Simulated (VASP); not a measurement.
ZnSnN2:

```
CELL_PARAMETERS angstrom
3.39093 -0.02405 0.08671
-0.04157 5.84902 0.02123
0.14094 0.01997 5.40901
ATOMIC_POSITIONS crystal
Zn 0.99880 0.16832 0.52687
Zn 0.95290 0.87049 0.01114
Sn 0.48414 0.29011 0.98878
Sn 0.50643 0.67534 0.48908
N 0.00429 0.18368 0.90503
N 0.46119 0.31833 0.37895
N 0.53862 0.66738 0.87747
N 0.00684 0.81667 0.35824
```

The cell was built by a generator and needn't be a form met in nature.

* Program: VASP 6.6.1
* Task: relaxation of cell and atoms
* Functional: PBE
* Potentials or basis: VASP PAW PBE potentials, release 64 (Zn, Sn_d, N)
* Cutoff: 520 eV
* k mesh: 7 × 4 × 4
* Occupations: gaussian, width 0.15 eV
* Spin: no spin polarisation

At the start: pressure 12.0 GPa; volume 13.40 Å³/atom.

Where does the relaxation end?

Over 23 steps the energy falls by 306.3 meV/atom and the volume is 13.91 Å³/atom (+3.8 %); space group Pmc2_1 (No. 26, to 0.05 Å).

The path:
```csv
step,energy change (eV),largest force (eV/Å),pressure (GPa),volume (Å³)
1,0.0000,7.7445,11.99,107.20
2,-1.0694,2.0949,-7.30,123.17
3,-1.6970,2.4621,-2.95,115.68
4,-2.1603,1.4609,-1.98,113.89
5,-2.1619,1.2411,-2.12,114.00
6,-2.3508,0.7498,1.06,110.81
7,-2.3508,0.7515,1.17,110.78
8,-2.4145,0.4333,0.15,111.35
9,-2.4152,0.4073,-0.05,111.41
10,-2.4363,0.2405,-0.21,111.52
11,-2.4365,0.2539,-0.31,111.52
12,-2.4420,0.1282,0.07,111.14
13,-2.4423,0.1630,0.44,111.00
14,-2.4458,0.1011,0.07,111.34
15,-2.4460,0.1081,-0.23,111.47
16,-2.4481,0.0705,-0.02,111.32
17,-2.4481,0.0719,-0.11,111.31
18,-2.4492,0.0318,0.36,111.11
19,-2.4492,0.0325,0.19,111.11
20,-2.4498,0.0397,-0.24,111.33
21,-2.4498,0.0389,-0.08,111.31
22,-2.4498,0.0393,-0.07,111.32
23,-2.4500,0.0262,-0.07,111.28
```

Final structure:
```
Zn Sn N
1.0
     3.41008   -0.00004   -0.00087
     0.00082    5.88981    0.00036
     0.00568    0.00129    5.54030
Zn Sn N
2 2 4
Direct
  0.99299 0.16540 0.50280
  0.99502 0.83218 0.00276
  0.49360 0.32833 0.00452
  0.49509 0.66917 0.50446
  0.99333 0.16110 0.87751
  0.49355 0.33153 0.38305
  0.49464 0.66601 0.88298
  0.99497 0.83661 0.37748
```

The PBE cell relaxation behind this (8 atoms in its input) took 6.8 min of wall time on 2 MPI ranks of Intel Xeon 6975P-C (Granite Rapids). The command was `mpirun -np 2 vasp_std > vasp.out`. The host was shared with other jobs.

A closer look at the VASP input:

There is a warning in the output of the VASP run above:

```
You have a (more or less) 'small supercell' and for smaller cells
it is recommended to use the reciprocal-space projection scheme!
The real-space optimization is not efficient for small cells and it
is also less accurate ...
Therefore, set LREAL=.FALSE. in the INCAR file.
```

LREAL = Auto evaluates the projectors on a real-space grid. That approximation is meant to save time in large cells, and LREAL = .FALSE. avoids its error.

The run was repeated with this line in the INCAR, and nothing else changed:

```
LREAL = .FALSE.
```

The warning no longer appears.

|  | first run | second run |
| --- | --- | --- |
| relaxed volume per atom (Å³) | 13.91 | 13.91 |
| relaxed length of the first cell vector (Å) | 3.410 | 3.409 |
| relaxed length of the second cell vector (Å) | 5.890 | 5.891 |
| relaxed length of the third cell vector (Å) | 5.540 | 5.541 |

Here the values hardly move, which could only be known by checking.

Both runs used VASP 6.6.1, the later one in a build with local bug fixes. The second took 18 min on one core of an Intel Xeon 6975P-C, on a shared host.
